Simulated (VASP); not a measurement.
# NaCl (Fm-3m) in VASP: a series of runs

NaCl is run at these levels: HSE06, r2SCAN; tasks: single point.

Everything below comes from runs of VASP 6.6.1. Logs are shortened: lines on timing, memory, paths and dates and some standing lists are left out, and cuts for length are marked.

## Step 1: The cell of the first run

The structure is cubic, space group Fm-3m (No. 225). The conventional cell has a = 5.886 Å, b = 5.886 Å, c = 5.886 Å, α = 90.00°, β = 90.00°, γ = 90.00°. Within 3.9 Å of Na (site symmetry m-3m) lie 6 Cl at 2.94 Å. Cl (site symmetry m-3m) has 6 Na at 2.94 Å within 3.9 Å.

## Step 2: Single point, HSE06 (strain +5.0%)

POSCAR reads:

```
NaCl
1.0
    0.0000000000      2.9428337719      2.9428337719
    2.9428337719      0.0000000000      2.9428337719
    2.9428337719      2.9428337719      0.0000000000
Na Cl
1 1
Direct
    0.0000000000      0.0000000000      0.0000000000
    0.5000000000      0.5000000000      0.5000000000
```

INCAR.step1 reads:

```
PREC = Accurate ; ENCUT = 520
EDIFF = 1E-5 ; ISMEAR = 0
SIGMA = 0.01 ; LREAL = F
LASPH = T ; NELM = 60
ALGO = Normal ; ISIF = 2
LWAVE = T ; LCHARG = F
NBANDS = 14 ; GGA = PE
```

INCAR.step2 reads:

```
PREC = Accurate ; ENCUT = 520
EDIFF = 1E-6 ; ISMEAR = 0
SIGMA = 0.01 ; LREAL = F
LASPH = T ; NELM = 60
ALGO = Normal ; ISIF = 2
LWAVE = F ; LCHARG = F
GGA = PE ; LHFCALC = T
HFSCREEN = 0.2079 ; PRECFOCK = Normal
NBANDS = 14 ; ISTART = 1
```

KPOINTS reads:

```
Automatic mesh
0
Gamma
  6 6 6
```

Potentials or basis: VASP PAW PBE potentials, release 64 (Na_pv, Cl).

Started as:

```
$ cat potpaw_PBE.64/Na_pv/POTCAR potpaw_PBE.64/Cl/POTCAR > POTCAR
$ cp INCAR.step1 INCAR
$ mpirun -np 1 vasp_std > vasp.out
$ cp INCAR.step2 INCAR
$ mpirun -np 1 vasp_std > vasp.out
```

OUTCAR:

```text
PREC = Accurate
   ENCUT = 520
   EDIFF = 1E-6
   ISMEAR = 0
   LREAL = F
   LASPH = T
   NELM = 60
   ISIF = 2
   GGA = PE
   LHFCALC = T
   HFSCREEN = 0.2079
   PRECFOCK = Normal
   ISTART = 1

 ion  position               nearest neighbor table
   1  0.000  0.000  0.000-
   2  0.500  0.500  0.500-

  LATTYP: Found a face centered cubic cell.
 ALAT       =     5.8856675438

  Lattice vectors:

 A1 = (   0.0000000000,   2.9428337719,   2.9428337719)
 A2 = (   2.9428337719,   0.0000000000,   2.9428337719)
 A3 = (   2.9428337719,   2.9428337719,   0.0000000000)

Analysis of symmetry for initial positions (statically):
=====================================================================
 Subroutine PRICEL returns:
 Original cell was already a primitive cell.

 Routine SETGRP: Setting up the symmetry group for a
 face centered cubic supercell.

 Subroutine GETGRP returns: Found 48 space group operations
 (whereof 48 operations were pure point group operations)
 out of a pool of 48 trial point group operations.

The static configuration has the point symmetry O_h .

Analysis of symmetry for dynamics (positions and initial velocities):
=====================================================================
 Subroutine PRICEL returns:
 Original cell was already a primitive cell.

 Routine SETGRP: Setting up the symmetry group for a
 face centered cubic supercell.

 Subroutine GETGRP returns: Found 48 space group operations
 (whereof 48 operations were pure point group operations)
 out of a pool of 48 trial point group operations.

The dynamic configuration has the point symmetry O_h .

 Subroutine INISYM returns: Found 48 space group operations
 (whereof 48 operations are pure point group operations),
 and found     1 'primitive' translations

----------------------------------------------------------------------------------------

                                     Primitive cell

  volume of cell :      50.9715

  direct lattice vectors                    reciprocal lattice vectors
     0.000000000  2.942833772  2.942833772    -0.169904262  0.169904262  0.169904262
     2.942833772  0.000000000  2.942833772     0.169904262 -0.169904262  0.169904262
     2.942833772  2.942833772  0.000000000     0.169904262  0.169904262 -0.169904262

  length of vectors
     4.161795432  4.161795432  4.161795432     0.294282814  0.294282814  0.294282814

  position of ions in fractional coordinates (direct lattice)
     0.000000000  0.000000000  0.000000000
     0.500000000  0.500000000  0.500000000

  ion indices of the primitive-cell ions
   primitive index   ion index
                 1           1
                 2           2

----------------------------------------------------------------------------------------

 KPOINTS: Automatic mesh

Automatic generation of k-mesh.
 Grid dimensions read from file:
 generate k-points for:    6    6    6

 Generating k-lattice:

  Cartesian coordinates                     Fractional coordinates (reciprocal lattice)
    -0.028317377  0.028317377  0.028317377     0.166666667  0.000000000  0.000000000
     0.028317377 -0.028317377  0.028317377     0.000000000  0.166666667  0.000000000
     0.028317377  0.028317377 -0.028317377     0.000000000  0.000000000  0.166666667

  Length of vectors
     0.049047136  0.049047136  0.049047136

  Shift w.r.t. Gamma in fractional coordinates (k-lattice)
     0.000000000  0.000000000  0.000000000

 Subroutine IBZKPT returns following result:
 ===========================================

 Found     16 irreducible k-points:

 Following reciprocal coordinates:
            Coordinates               Weight
  0.000000  0.000000  0.000000      1.000000
  0.166667  0.000000  0.000000      8.000000
  0.333333  0.000000  0.000000      8.000000
  0.500000  0.000000  0.000000      4.000000
  0.166667  0.166667  0.000000      6.000000
  0.333333  0.166667  0.000000     24.000000
[... 8 lines left out ...]
 -0.333333  0.333333  0.166667     24.000000
 -0.333333  0.500000  0.166667     12.000000
   k-points           NKPTS =     16   k-points in BZ     NKDIM =    216   number of bands    NBANDS=     14
   number of dos      NEDOS =    301   number of ions     NIONS =      2
   total plane-waves  NPLWV =  32768
   dimension x,y,z NGX =    32 NGY =   32 NGZ =   32
   dimension x,y,z NGXF=    64 NGYF=   64 NGZF=   64
   ions per type =               1   1
   NGX,Y,Z   is equivalent  to a cutoff of  12.78, 12.78, 12.78 a.u.
   NGXF,Y,Z  is equivalent  to a cutoff of  25.57, 25.57, 25.57 a.u.
 SYSTEM =  unknown system
   PREC   = accura    normal or accurate (medium, high low for compatibility)
   ISTART =      1    job   : 0-new  1-cont  2-samecut
   ICHARG =      0    charge: 1-file 2-atom 10-const
   ISPIN  =      1    spin polarized calculation?
   LNONCOLLINEAR =      F non collinear calculations
   LSORBIT =      F    spin-orbit coupling
   LASPH  =      T    aspherical Exc in radial PAW
   ENCUT  =  520.0 eV  38.22 Ry    6.18 a.u.   7.74  7.74  7.74*2*pi/ulx,y,z
   NELM   =     60;   NELMIN=  2; NELMDL=  0     # of ELM steps
   EDIFF  = 0.1E-05   stopping-criterion for ELM
   LREAL  =      F    real-space projection
   EDIFFG = 0.1E-04   stopping-criterion for IOM
   NSW    =      0    number of steps for IOM
   IBRION =     -1    ionic relax: 0-MD 1-quasi-New 2-CG
   NFREE  =      0    steps in history (QN), initial steepest desc. (CG)
   ISIF   =      2    stress and relaxation
   ISYM   =      3    0-nonsym 1-usesym 2-fastsym
   POTIM  = 0.5000    time-step for ionic-motion
   TEBEG  =    0.0;   TEEND  =   0.0 temperature during run
   PSTRESS=    0.0 pullay stress
   NELECT =      14.0000    total number of electrons
   NUPDOWN=      -1.0000    fix difference up-down
   EMIN   =  10.00;   EMAX   =-10.00  energy-range for DOS
   EFERMI =   0.00;   METHOD = LEGACY
   ISMEAR =     0;   SIGMA  =   0.01  broadening in eV -4-tet -1-fermi 0-gaus
   EFERMI_NEDOS =   21; number of points for ismear=-14 and -15
   IALGO  =     38    algorithm
   IMIX   =      1    mixing-type and parameters
     AMIX     =   0.40;   BMIX     =  1.00
     AMIX_MAG =   1.60;   BMIX_MAG =  1.00
  volume/ion in A,a.u.               =      25.49       171.99
  Fermi-wavevector in a.u.,A,eV,Ry     =   1.064164  2.010978 15.407842  1.132444
  Thomas-Fermi vector in A             =   2.199673
   LORBIT       =      0    0 simple, 1 ext, 2 COOP (PROOUT), +10 PAW based schemes
   GGA     = PE    functional components
   LHFCALC =     T    Hartree Fock is set to
   PRECFOCK=normal    Normal, Fast or Accurate (Low or Medium for compatibility)
   ENCUT4O =  -1.0   cutoff for four orbital integrals eV
   NKREDX  =     1    reduce k-point grid by
   NKREDY  =     1    reduce k-point grid by
   NKREDZ  =     1    reduce k-point grid by
   AEXX    =    0.2500 exact exchange contribution
   HFSCREEN=    0.2079 screening length (either q_TF or 0.3 A-1)
   HFSCREENC=   0.2079 screening length for correlation (either q_TF or 0.3 A-1)
   ENCUTFOCK=  -1.0 apply spherical cutoff to Coloumb kernel
   IVDW    =     0    specifies the selected vdW correction
   LEPSILON=     F    determine dielectric tensor
   LRPA    =     F    only Hartree local field effects (RPA)
 non-spin polarized calculation
 Gauss-broadening in eV      SIGMA  =   0.01
  energy-cutoff  :      520.00
  volume of cell :       50.97
 maximum number of plane-waves:      1384
  NGX = 24; NGY = 24; NGZ = 24

 number of electron      14.0000009 magnetization

 Free energy of the ion-electron system (eV)
  ---------------------------------------------------
  ext. energy  EPLUGINS =         0.00000000
  ---------------------------------------------------
  free energy    TOTEN  =        -7.83376320 eV

  energy without entropy =       -7.83376320  energy(sigma->0) =       -7.83376320

 E-fermi :  -2.2725     XC(G=0):  -6.3776

 val. band max:       -2.3892595256   @ k =   0.0000   0.0000   0.0000
 cond. band min:       3.5953415586   @ k =   0.0000   0.0000   0.0000
 fundamental gap:      5.9846010842
 Fermi energy:        -2.2725243121

 k-point     1 :       0.0000    0.0000    0.0000
  band No.  band energies     occupation
      1     -25.5609      2.00000
      2     -25.5609      2.00000
      3     -25.5609      2.00000
      4     -15.9672      2.00000
      5      -2.3893      2.00000
      6      -2.3893      2.00000
      7      -2.3893      2.00000
      8       3.5953      0.00000
      9      10.0264      0.00000
     10      10.0264      0.00000
     11      10.0264      0.00000
     12      12.1902      0.00000
     13      12.1902      0.00000
     14      13.2872      0.00000

 k-point     2 :       0.1667    0.0000    0.0000
  band No.  band energies     occupation
      1     -25.5646      2.00000
      2     -25.5611      2.00000
      3     -25.5611      2.00000
      4     -15.9076      2.00000
      5      -2.8897      2.00000
      6      -2.4455      2.00000
      7      -2.4455      2.00000
      8       4.3431      0.00000
      9       9.1444      0.00000
     10      10.2637      0.00000
     11      10.2637      0.00000
     12      11.7704      0.00000
     13      11.7704      0.00000
     14      14.1524      0.00000

 k-point     3 :       0.3333    0.0000    0.0000
  band No.  band energies     occupation
      1     -25.5718      2.00000
      2     -25.5616      2.00000
      3     -25.5616      2.00000
      4     -15.7845      2.00000
      5      -3.6994      2.00000
      6      -2.5540      2.00000
      7      -2.5540      2.00000
      8       5.5737      0.00000
      9       8.5719      0.00000
     10       9.9876      0.00000
     11       9.9876      0.00000
     12      12.7934      0.00000
     13      12.7934      0.00000
     14      13.4431      0.00000

 k-point     4 :       0.5000    0.0000    0.0000
  band No.  band energies     occupation
      1     -25.5754      2.00000
      2     -25.5618      2.00000
      3     -25.5618      2.00000
      4     -15.7209      2.00000
      5      -4.0472      2.00000
      6      -2.6065      2.00000
      7      -2.6065      2.00000
      8       5.9622      0.00000
      9       8.7871      0.00000
     10       9.7358      0.00000
     11       9.7358      0.00000
     12      13.2691      0.00000
     13      14.9892      0.00000
     14      14.9892      0.00000

 k-point     5 :       0.1667    0.1667    0.0000
  band No.  band energies     occupation
      1     -25.5641      2.00000
      2     -25.5620      2.00000
      3     -25.5620      2.00000
      4     -15.8898      2.00000
      5      -2.9002      2.00000
      6      -2.5290      2.00000
      7      -2.5290      2.00000
      8       4.5835      0.00000
      9       8.7931      0.00000
     10      10.4906      0.00000
     11      10.5430      0.00000
[... 140 lines left out ...]
 k-point    14 :       0.5000    0.3333    0.1667
  band No.  band energies     occupation
      1     -25.5706      2.00000
      2     -25.5655      2.00000
      3     -25.5631      2.00000
      4     -15.7176      2.00000
      5      -3.6378      2.00000
      6      -3.0234      2.00000
      7      -2.7449      2.00000
      8       6.7715      0.00000
      9       7.9871      0.00000
     10       8.4675      0.00000
     11      10.8607      0.00000
     12      12.2421      0.00000
     13      14.4066      0.00000
     14      15.3047      0.00000

 k-point    15 :      -0.3333    0.3333    0.1667
  band No.  band energies     occupation
      1     -25.5710      2.00000
      2     -25.5667      2.00000
      3     -25.5640      2.00000
      4     -15.6798      2.00000
      5      -3.6495      2.00000
      6      -3.2266      2.00000
      7      -2.8377      2.00000
      8       7.5318      0.00000
      9       7.6902      0.00000
     10       8.5747      0.00000
     11      10.4248      0.00000
     12      12.7651      0.00000
     13      14.0222      0.00000
     14      15.3250      0.00000

 k-point    16 :      -0.3333    0.5000    0.1667
  band No.  band energies     occupation
      1     -25.5698      2.00000
      2     -25.5667      2.00000
      3     -25.5657      2.00000
      4     -15.6682      2.00000
      5      -3.6274      2.00000
      6      -3.1709      2.00000
      7      -2.9955      2.00000
      8       6.9708      0.00000
      9       7.7107      0.00000
     10       8.9633      0.00000
     11      10.5113      0.00000
     12      13.4033      0.00000
     13      14.7355      0.00000
     14      14.8397      0.00000

------------------------ aborting loop because EDIFF is reached ----------------------------------------

  FORCE on cell =-STRESS in cart. coord.  units (eV):
  Direction    XX          YY          ZZ          XY          YZ          ZX
  --------------------------------------------------------------------------------------
  -------------------------------------------------------------------------------------
  Total       -0.7237532     -0.7237532     -0.7237532      0.0000000      0.0000000      0.0000000
  in kB      -22.7496070    -22.7496070    -22.7496070      0.0000000      0.0000000      0.0000000
  external PRESSURE =     -22.7496070 kB  Pullay stress =       0.0000000 kB

 VOLUME and BASIS-vectors are now :
 -----------------------------------------------------------------------------
  energy-cutoff  :      520.00
  volume of cell :       50.97
      direct lattice vectors                 reciprocal lattice vectors
     0.000000000  2.942833772  2.942833772    -0.169904262  0.169904262  0.169904262
     2.942833772  0.000000000  2.942833772     0.169904262 -0.169904262  0.169904262
     2.942833772  2.942833772  0.000000000     0.169904262  0.169904262 -0.169904262

 POSITION                                       TOTAL-FORCE (eV/Angst)
 -----------------------------------------------------------------------------------
      0.00000      0.00000      0.00000        -0.000000      0.000000     -0.000000
      2.94283      2.94283      2.94283         0.000000     -0.000000      0.000000
 -----------------------------------------------------------------------------------
    total drift:                               -0.000021     -0.000020     -0.000018

  FREE ENERGIE OF THE ION-ELECTRON SYSTEM (eV)
  ---------------------------------------------------
  free  energy   TOTEN  =        -7.8337631975 eV

  energy  without entropy=       -7.8337631975  energy(sigma->0) =       -7.83376320
```

Run time: 35 min. Hardware: 1 thread of Intel Xeon 8259CL, shared host; peak memory 0.29 GiB.

What came out:

```yaml
Free_energy: -7.8338 eV
Pressure: -2.3 GPa
Band_gap_on_the_k_mesh: 5.98 eV
```

Caveat: the cell differs from its parent crystal (strain +5.0%); the PAW data sets were made with another functional, which shifts forces and pressure a little.

## Step 3: Single point, r2SCAN (strain +5.0%)

POSCAR is that of step 2.

INCAR.step1 reads:

```
  PREC = Accurate
  ENCUT = 660
  ISMEAR = 0
  SIGMA = 0.01
  LREAL = F
  LASPH = T
  NELM = 120
  NBANDS = 15
  GGA = PE
  ALGO = Normal
  EDIFF = 1E-5
  LWAVE = T
  LCHARG = F
  GGA_COMPAT = F
```

INCAR.step2 reads:

```
  PREC = Accurate
  ENCUT = 660
  EDIFF = 1E-6
  ISMEAR = 0
  SIGMA = 0.01
  LREAL = F
  LASPH = T
  NELM = 120
  ALGO = Normal
  ISIF = 2
  LWAVE = F
  LCHARG = F
  METAGGA = R2SCAN
  LMIXTAU = T
  NBANDS = 15
  ISTART = 1
  GGA_COMPAT = F
```

KPOINTS reads:

```
Automatic mesh
0
Gamma
  8 8 8
```

Potentials or basis: VASP PAW PBE potentials, release 64 (Na_sv, Cl).

Started as:

```
$ cat potpaw_PBE.64/Na_sv/POTCAR potpaw_PBE.64/Cl/POTCAR > POTCAR
$ cp INCAR.step1 INCAR
$ mpirun -np 1 vasp_std > vasp.out
$ cp INCAR.step2 INCAR
$ mpirun -np 1 vasp_std > vasp.out
```

OUTCAR:

```text
PREC = Accurate
   ENCUT = 660
   EDIFF = 1E-6
   ISMEAR = 0
   LREAL = F
   LASPH = T
   NELM = 120
   ISIF = 2
   METAGGA = R2SCAN
   ISTART = 1

 ion  position               nearest neighbor table
   1  0.000  0.000  0.000-
   2  0.500  0.500  0.500-

  LATTYP: Found a face centered cubic cell.
 ALAT       =     5.8856675438

  Lattice vectors:

[... 614 lines left out ...]
     14      14.1433      0.00000
     15      15.1931      0.00000

 [... further k-points ...]

------------------------ aborting loop because EDIFF is reached ----------------------------------------

  FORCE on cell =-STRESS in cart. coord.  units (eV):
  Direction    XX          YY          ZZ          XY          YZ          ZX
  --------------------------------------------------------------------------------------
  -------------------------------------------------------------------------------------
  Total       -1.5171180     -1.5171180     -1.5171180      0.0000000      0.0000000     -0.0000000
  in kB      -47.6873023    -47.6873023    -47.6873023      0.0000000      0.0000000     -0.0000000
  external PRESSURE =     -47.6873023 kB  Pullay stress =       0.0000000 kB

 VOLUME and BASIS-vectors are now :
 -----------------------------------------------------------------------------
  energy-cutoff  :      660.00
  volume of cell :       50.97
      direct lattice vectors                 reciprocal lattice vectors
     0.000000000  2.942833772  2.942833772    -0.169904262  0.169904262  0.169904262
     2.942833772  0.000000000  2.942833772     0.169904262 -0.169904262  0.169904262
     2.942833772  2.942833772  0.000000000     0.169904262  0.169904262 -0.169904262

 POSITION                                       TOTAL-FORCE (eV/Angst)
 -----------------------------------------------------------------------------------
      0.00000      0.00000      0.00000        -0.000000     -0.000000     -0.000000
      2.94283      2.94283      2.94283         0.000000      0.000000      0.000000
 -----------------------------------------------------------------------------------
    total drift:                                0.000000      0.000000      0.000000

  FREE ENERGIE OF THE ION-ELECTRON SYSTEM (eV)
  ---------------------------------------------------
  free  energy   TOTEN  =       -13.7009047925 eV

  energy  without entropy=      -13.7009047925  energy(sigma->0) =      -13.70090479
```

OUTCAR.step1:

```text
PREC = Accurate
   ENCUT = 660
   ISMEAR = 0
   LREAL = F
   LASPH = T
[... 652 lines left out ...]
 -----------------------------------------------------------------------------------
      0.00000      0.00000      0.00000        -0.000000     -0.000000     -0.000000
      2.94283      2.94283      2.94283         0.000000      0.000000      0.000000
 -----------------------------------------------------------------------------------
    total drift:                                0.000000      0.000000      0.000000

  FREE ENERGIE OF THE ION-ELECTRON SYSTEM (eV)
  ---------------------------------------------------
  free  energy   TOTEN  =        -6.7478666033 eV

  energy  without entropy=       -6.7478666033  energy(sigma->0) =       -6.74786660
```

Run time: 3.1 min. Hardware: 1 thread of AMD EPYC 7R43 (Zen 3), shared host; peak memory 0.18 GiB.

What came out:

```
Free energy            : -13.7009 eV
Band gap on the k mesh : 5.41 eV
```

Caveat: the cell differs from its parent crystal (strain +5.0%); the cutoff is under 1.25 times the usual one of these potentials, so pressure, stress and relaxed cells hold a basis-set (Pulay) error; the PAW data sets were made with another functional, which shifts forces and pressure a little. A k mesh can miss the band edges.

(Continued in part 2 of 2.)

Checking the settings:

There is a fault in the input of one of the VASP runs behind these results (NaCl, r2SCAN, 8×8×8 mesh, Na_sv). ENCUT = 660 eV leaves little margin over the default cutoff (ENMAX) of the Na_sv potential. An incomplete basis shows most in the stress, where it acts as a false pressure (Pulay stress), and so also in a relaxed cell. The usual choice for stresses is about 1.3 times the largest ENMAX.

The run was repeated with this line in the INCAR, all else as before:

```
ENCUT = 840
```

|  | first run | second run |
| --- | --- | --- |
| pressure (GPa) | -4.77 | -2.96 |
| gap on the k mesh (eV) | 5.41 | 5.42 |

With the change the pressure rises by 1.81 GPa. As far as this setting goes, the second run's values are the better ones. The other settings and the input cell are as before, and weren't tested.

Both runs used VASP 6.6.1, the later one in a build with local bug fixes that don't change this comparison. The second took 101 s on one core of an Intel Xeon Platinum 8375C, on a shared host.
